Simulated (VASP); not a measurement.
# CoSi2 with PBE + D3(BJ) + U: from relaxation to properties, part 3 of 8

Aim: relax CoSi2, then compute properties on the relaxed cell. The start is a cell from a database of measured crystal structures.

VASP 6.6.1, plane waves and PAW; the level of theory is named at each step.

Still holding for the runs below: The k-mesh is coarse for a metal. A U on the itinerant d states of such a compound is hard to justify; it moves the bands at the Fermi level.

So far. Step 2 (Magnetic order: ferromagnetic): The moments fall under 0.1 μB, and the mesh shows no gap. Step 3 (Magnetic order: antiferromagnetic, q = (0, 0, 1/2)): The energy lies -0.4 meV an atom from the first pattern, a difference of sampling, since both runs hold the same state. The moments fall under 0.1 μB, and the mesh shows no gap.

The database entry behind the starting cell differs from later determinations by our own check (0.1 to 0.3 % short, probably kX units), so it need not match the best structure at ambient conditions.

**4. Magnetic order: antiferromagnetic, q = (1/2, 1/2, 0)**

Level of this step: PBE with D3(BJ), DFT+U (Co d 4 eV), spin-polarised from an antiferromagnetic start; plane waves and PAW (Co, Si) (VASP).

Next, a pattern with opposite moments, which needs a doubled cell; q is given in the reciprocal vectors of the primitive cell.

The input, INCAR:

```
SYSTEM = CoSi2
PREC = Accurate
ENCUT = 400
EDIFF = 1E-06
NELM = 100
ISMEAR = 0
SIGMA = 0.05
LREAL = .FALSE.
ALGO = Normal
GGA = PE
IVDW = 12
NBANDS = 26
ISPIN = 2
MAGMOM = 2 -2 0 0 0 0
LDAU = .TRUE.
LDAUTYPE = 2
LDAUL = 2 -1
LDAUU = 4 0
LDAUJ = 0 0
LDAUPRINT = 1
LASPH = .TRUE.
LMAXMIX = 4
LORBIT = 11
LWAVE = .FALSE.
LCHARG = .FALSE.
KPAR = 8
ISIF = 2
```

The input, POSCAR:

```
CoSi2
1.0
    2.6780000000      2.6780000000      0.0000000000
   -2.6780000000      2.6780000000      0.0000000000
    0.0000000000      0.0000000000      5.3560000000
Co Si
2 4
Direct
    0.0000000000      0.0000000000      0.0000000000
    0.5000000000      0.5000000000      0.5000000000
    0.5000000000      0.0000000000      0.2500000000
    0.0000000000      0.5000000000      0.7500000000
    0.5000000000      0.0000000000      0.7500000000
    0.0000000000      0.5000000000      0.2500000000
```

The input, KPOINTS:

```
Automatic mesh
0
Gamma
6 6 4
0 0 0
```

The projector-augmented-wave data sets are Co and Si (PBE family, release 64).

Launch:

```sh
$ mpirun -np 8 vasp_std
```

What it wrote:

```text
[... set-up lines as in an earlier step ...]
 entering main loop
       N       E                     dE             d eps       ncg     rms          rms(c)
DAV:   1     0.173241779135E+03    0.17324E+03   -0.11871E+04  3128   0.108E+03
DAV:   2    -0.205998563974E+02   -0.19384E+03   -0.18191E+03  3152   0.257E+02
DAV:   3    -0.322940476642E+02   -0.11694E+02   -0.11317E+02  3962   0.765E+01
DAV:   4    -0.325994559236E+02   -0.30541E+00   -0.30433E+00  3868   0.119E+01
DAV:   5    -0.326105481543E+02   -0.11092E-01   -0.11087E-01  4334   0.227E+00    0.199E+01
DAV:   6    -0.374405873202E+02   -0.48300E+01   -0.38858E+01  3684   0.105E+02    0.213E+01
DAV:   7    -0.314384329667E+02    0.60022E+01   -0.18145E+01  3776   0.890E+01    0.620E+00
DAV:   8    -0.316566029319E+02   -0.21817E+00   -0.25508E+00  4726   0.133E+01    0.345E+00
DAV:   9    -0.316083646209E+02    0.48238E-01   -0.29849E-01  4470   0.845E+00    0.127E+00
DAV:  10    -0.316135920606E+02   -0.52274E-02   -0.45525E-02  3928   0.176E+00    0.518E-01
DAV:  11    -0.316140958249E+02   -0.50376E-03   -0.54295E-03  4602   0.882E-01    0.241E-01
DAV:  12    -0.316147793533E+02   -0.68353E-03   -0.11680E-03  4322   0.558E-01    0.774E-02
DAV:  13    -0.316148774370E+02   -0.98084E-04   -0.22527E-04  4542   0.171E-01    0.314E-02
DAV:  14    -0.316149038863E+02   -0.26449E-04   -0.40342E-05  3464   0.590E-02    0.152E-02
DAV:  15    -0.316149143927E+02   -0.10506E-04   -0.13791E-05  3862   0.409E-02    0.103E-02
DAV:  16    -0.316149149755E+02   -0.58278E-06   -0.23915E-06  2980   0.177E-02
   1 F= -.34267686E+02 E0= -.34265739E+02  d E =-.389368E-02  mag=     0.0000
```

The job ended after 15 s (8 MPI ranks of Intel Xeon 6975P-C (Granite Rapids), shared host; peak memory 1.9 GiB).

From OUTCAR (step 4):

```text
  LATTYP: Found a simple tetragonal cell.
 ALAT       =     3.7872639200
 C/A-ratio  =     1.4142135624

 Subroutine GETGRP returns: Found 16 space group operations
 (whereof 16 operations were pure point group operations)

The static configuration has the point symmetry D_4h.

 Found     30 irreducible k-points:

   k-points           NKPTS =     30   k-points in BZ     NKDIM =     30   number of bands    NBANDS=     26

   dimension x,y,z NGX =    28 NGY =   28 NGZ =   36
   dimension x,y,z NGXF=    56 NGYF=   56 NGZF=   72

   ENCUT  =  400.0 eV  29.40 Ry    5.42 a.u.   6.18  6.18  8.73*2*pi/ulx,y,z

   NELECT =      34.0000    total number of electrons

atom =   1  type =  1  l = 2

 onsite density matrix

spin component  1

  0.7466  0.0000 -0.0000 -0.0000  0.0000
  0.0000  0.7516 -0.0000  0.0000 -0.0000
 -0.0000 -0.0000  0.8277 -0.0000 -0.0000
 -0.0000  0.0000 -0.0000  0.7516  0.0000
  0.0000 -0.0000 -0.0000  0.0000  0.8355

spin component  2

  0.7466  0.0000 -0.0000 -0.0000  0.0000
  0.0000  0.7516 -0.0000  0.0000 -0.0000
 -0.0000 -0.0000  0.8276 -0.0000 -0.0000
 -0.0000  0.0000 -0.0000  0.7516  0.0000
  0.0000 -0.0000 -0.0000  0.0000  0.8355

 occupancies and eigenvectors

  o =  0.7466  v =  0.0000  0.0000  0.0000  0.0000  0.0000  1.0000  0.0000  0.0000  0.0000  0.0000      0.0000  0.0000  0.0000  0.0000  0.0000  0.0000  0.0000  0.0000  0.0000  0.0000
  o =  0.7466  v =  1.0000  0.0000  0.0000  0.0000  0.0000  0.0000  0.0000  0.0000  0.0000  0.0000      0.0000  0.0000  0.0000  0.0000  0.0000  0.0000  0.0000  0.0000  0.0000  0.0000
  o =  0.7516  v =  0.0000 -0.1059 -0.0000 -0.9944  0.0000  0.0000  0.0000  0.0000  0.0000  0.0000      0.0000  0.0000  0.0000  0.0000  0.0000  0.0000  0.0000  0.0000  0.0000  0.0000
  o =  0.7516  v =  0.0000 -0.9944 -0.0000  0.1059  0.0000  0.0000  0.0000  0.0000  0.0000  0.0000      0.0000  0.0000  0.0000  0.0000  0.0000  0.0000  0.0000  0.0000  0.0000  0.0000
  o =  0.7516  v =  0.0000  0.0000  0.0000  0.0000  0.0000  0.0000  0.9570  0.0000 -0.2900  0.0000      0.0000  0.0000  0.0000  0.0000  0.0000  0.0000  0.0000  0.0000  0.0000  0.0000
  o =  0.7516  v =  0.0000  0.0000  0.0000  0.0000  0.0000  0.0000 -0.2900  0.0000 -0.9570  0.0000      0.0000  0.0000  0.0000  0.0000  0.0000  0.0000  0.0000  0.0000  0.0000  0.0000
  o =  0.8276  v =  0.0000  0.0000  0.0000  0.0000  0.0000  0.0000 -0.0000  1.0000  0.0000 -0.0000      0.0000  0.0000  0.0000  0.0000  0.0000  0.0000  0.0000  0.0000  0.0000  0.0000
  o =  0.8277  v =  0.0000  0.0000 -1.0000  0.0000 -0.0000  0.0000  0.0000  0.0000  0.0000  0.0000      0.0000  0.0000  0.0000  0.0000  0.0000  0.0000  0.0000  0.0000  0.0000  0.0000
  o =  0.8355  v =  0.0000  0.0000  0.0000  0.0000  0.0000  0.0000 -0.0000  0.0000  0.0000  1.0000      0.0000  0.0000  0.0000  0.0000  0.0000  0.0000  0.0000  0.0000  0.0000  0.0000
  o =  0.8355  v =  0.0000 -0.0000  0.0000  0.0000 -1.0000  0.0000  0.0000  0.0000  0.0000  0.0000      0.0000  0.0000  0.0000  0.0000  0.0000  0.0000  0.0000  0.0000  0.0000  0.0000

atom =   2  type =  1  l = 2

 onsite density matrix

spin component  1

  0.7466 -0.0000 -0.0000 -0.0000 -0.0000
 -0.0000  0.7516  0.0000  0.0000 -0.0000
 -0.0000  0.0000  0.8276  0.0000  0.0000
 -0.0000  0.0000  0.0000  0.7516 -0.0000
 -0.0000 -0.0000  0.0000 -0.0000  0.8355

spin component  2

  0.7466 -0.0000 -0.0000 -0.0000 -0.0000
 -0.0000  0.7516  0.0000  0.0000 -0.0000
 -0.0000  0.0000  0.8277  0.0000  0.0000
 -0.0000  0.0000  0.0000  0.7516 -0.0000
 -0.0000 -0.0000  0.0000 -0.0000  0.8355

 occupancies and eigenvectors

  o =  0.7466  v =  1.0000  0.0000  0.0000  0.0000  0.0000  0.0000  0.0000  0.0000  0.0000  0.0000      0.0000  0.0000  0.0000  0.0000  0.0000  0.0000  0.0000  0.0000  0.0000  0.0000
  o =  0.7466  v =  0.0000  0.0000  0.0000  0.0000  0.0000  1.0000  0.0000  0.0000  0.0000  0.0000      0.0000  0.0000  0.0000  0.0000  0.0000  0.0000  0.0000  0.0000  0.0000  0.0000
  o =  0.7516  v =  0.0000  0.0000  0.0000  0.0000  0.0000  0.0000 -0.8210  0.0000  0.5709  0.0000      0.0000  0.0000  0.0000  0.0000  0.0000  0.0000  0.0000  0.0000  0.0000  0.0000
  o =  0.7516  v =  0.0000  0.0000  0.0000  0.0000  0.0000  0.0000  0.5709 -0.0000  0.8210 -0.0000      0.0000  0.0000  0.0000  0.0000  0.0000  0.0000  0.0000  0.0000  0.0000  0.0000
  o =  0.7516  v =  0.0000 -0.9977  0.0000 -0.0672 -0.0000  0.0000  0.0000  0.0000  0.0000  0.0000      0.0000  0.0000  0.0000  0.0000  0.0000  0.0000  0.0000  0.0000  0.0000  0.0000
  o =  0.7516  v =  0.0000 -0.0672 -0.0000  0.9977  0.0000  0.0000  0.0000  0.0000  0.0000  0.0000      0.0000  0.0000  0.0000  0.0000  0.0000  0.0000  0.0000  0.0000  0.0000  0.0000
  o =  0.8276  v =  0.0000 -0.0000 -1.0000 -0.0000 -0.0000  0.0000  0.0000  0.0000  0.0000  0.0000      0.0000  0.0000  0.0000  0.0000  0.0000  0.0000  0.0000  0.0000  0.0000  0.0000
  o =  0.8277  v =  0.0000  0.0000  0.0000  0.0000  0.0000  0.0000 -0.0000 -1.0000 -0.0000 -0.0000      0.0000  0.0000  0.0000  0.0000  0.0000  0.0000  0.0000  0.0000  0.0000  0.0000
  o =  0.8355  v =  0.0000 -0.0000 -0.0000 -0.0000  1.0000  0.0000  0.0000  0.0000  0.0000  0.0000      0.0000  0.0000  0.0000  0.0000  0.0000  0.0000  0.0000  0.0000  0.0000  0.0000
  o =  0.8355  v =  0.0000  0.0000  0.0000  0.0000  0.0000  0.0000  0.0000 -0.0000  0.0000  1.0000      0.0000  0.0000  0.0000  0.0000  0.0000  0.0000  0.0000  0.0000  0.0000  0.0000

 E-fermi :   9.9784

 spin component 1
 k-point     1 :       0.0000    0.0000    0.0000
  band No.  band energies     occupation
    ...
     11       7.6269      1.00000
     12       7.8281      1.00000
     13       7.8315      1.00000
     14       7.8315      1.00000
     15       8.1521      1.00000
     16      10.7627      0.00000
     17      11.4768      0.00000
     18      12.8301      0.00000
     19      13.3414      0.00000
     20      13.3414      0.00000
    ...

 k-point     2 :       0.1667    0.0000    0.0000
  band No.  band energies     occupation
    ...
     11       7.6322      1.00000
     12       7.7115      1.00000
     13       7.9232      1.00000
     14       8.3254      1.00000
     15       8.3776      1.00000
     16      10.7399      0.00000
     17      11.1593      0.00000
     18      11.7302      0.00000
     19      12.1400      0.00000
     20      13.2683      0.00000
    ...

 k-point     3 :       0.3333    0.0000    0.0000
  band No.  band energies     occupation
    ...
     13       8.2219      1.00000
     14       8.4095      1.00000
     15       8.9922      1.00000
     16       9.0504      1.00000
     17       9.6834      1.00000
     18      11.6685      0.00000
     19      11.9822      0.00000
     20      13.1391      0.00000
     21      13.2955      0.00000
     22      13.6212      0.00000
    ...

 k-point     4 :       0.5000    0.0000    0.0000
  band No.  band energies     occupation
    ...
     12       7.3503      1.00000
     13       8.0944      1.00000
     14       8.0945      1.00000
     15       8.7870      1.00000
     16       8.7873      1.00000
     17      10.1591      0.00000
     18      10.1591      0.00000
     19      12.4046      0.00000
     20      12.4046      0.00000
     21      14.1261      0.00000
    ...

 Edisp (eV)   -2.65277

  Total      -4.80634    -4.80634    -5.41768     0.00000     0.00000    -0.00000
  in kB    -100.23830  -100.23830  -112.98800     0.00000     0.00000    -0.00000
  external pressure =     -104.49 kB  Pullay stress =        0.00 kB

  energy-cutoff  :      400.00
  volume of cell :       76.82
      direct lattice vectors                 reciprocal lattice vectors
     2.678000000  2.678000000  0.000000000     0.186706497  0.186706497  0.000000000
    -2.678000000  2.678000000  0.000000000    -0.186706497  0.186706497  0.000000000
     0.000000000  0.000000000  5.356000000     0.000000000  0.000000000  0.186706497

 POSITION                                       TOTAL-FORCE (eV/Angst)
 -----------------------------------------------------------------------------------
      0.00000      0.00000      0.00000        -0.000000     -0.000000      0.000000
      0.00000      2.67800      2.67800         0.000000      0.000000     -0.000000
      1.33900      1.33900      1.33900         0.000000      0.000000      0.000000
     -1.33900      1.33900      4.01700        -0.000000      0.000000      0.000000
      1.33900      1.33900      4.01700        -0.000000     -0.000000     -0.000000
     -1.33900      1.33900      1.33900        -0.000000     -0.000000     -0.000000
 -----------------------------------------------------------------------------------
    total drift:                               -0.000000      0.000000      0.000000

  FREE ENERGIE OF THE ION-ELECTRON SYSTEM (eV)
  ---------------------------------------------------
  free  energy   TOTEN  =       -34.2676862157 eV

  energy  without entropy=      -34.2637925395  energy(sigma->0) =      -34.26573938

 total charge
# of ion       s       p       d       tot
------------------------------------------
    1        0.525   0.691   7.782   8.998
    2        0.525   0.691   7.782   8.998
    3        0.717   0.863   0.000   1.581
    4        0.717   0.863   0.000   1.581
    5        0.717   0.863   0.000   1.581
    6        0.717   0.863   0.000   1.581
--------------------------------------------------
tot          3.919   4.835  15.563  24.318

 magnetization (x)
# of ion       s       p       d       tot
------------------------------------------
    1        0.000   0.000  -0.000  -0.000
    2       -0.000  -0.000   0.000   0.000
    3        0.000   0.000   0.000   0.000
    4        0.000   0.000   0.000   0.000
    5        0.000   0.000   0.000   0.000
    6        0.000   0.000   0.000   0.000
--------------------------------------------------
tot          0.000   0.000   0.000   0.000

[... 6 further parts left out ...]
```

At this level the cell is under a tension of 10.4 GPa, so at these settings it is away from equilibrium.

This step gave:

```
SCF cycles              : 16
irreducible k-points    : 30
symmetry operations     : 16
free energy (TOTEN)     : -34.27 eV
energy at zero smearing : -34.27 eV
Fermi energy            : 9.978 eV
pressure                : -10.45 GPa
```

The energy lies +4.6 meV an atom from the first pattern, a difference of sampling, since both runs hold the same state. The moments fall under 0.1 μB, and the mesh shows no gap.

**5. The orders side by side**

This step: collinear orders at PBE, DFT+U (Co d 4 eV); plane waves and PAW (VASP 6.6.1).

Derived from the runs above.

Patterns, by row:

| start | atoms | energy less that of the first (meV/atom) | largest site moment (μB) | end state |
| --- | --- | --- | --- | --- |
| ferromagnetic | 3 | 0 | 0 | non-magnetic |
| antiferromagnetic, q = (0, 0, 1/2) | 6 | -0.4 | 0 | non-magnetic |
| antiferromagnetic, q = (1/2, 1/2, 0) | 6 | 4.6 | 0 | non-magnetic |

All patterns lost their moments. Runs that ended non-magnetic differ by up to 4.9 meV an atom among themselves, which is the error from the unlike meshes of the cells. The session goes on with moments started at or near zero.

(Part 3 of 8 ends here.)

[Lines on the potential files, build, host, timing and source positions are cut from VASP's logs without a mark.]

[Logs are printed without paths, hosts, clocks, repeated set-up lines and the standing remarks that a program may print on its own settings, such as how far it seeks lower states.]

[Hosts, paths, dates, database ids (printed as entryN), source tags and the programs' standing remarks are cut or masked in the printed files.]
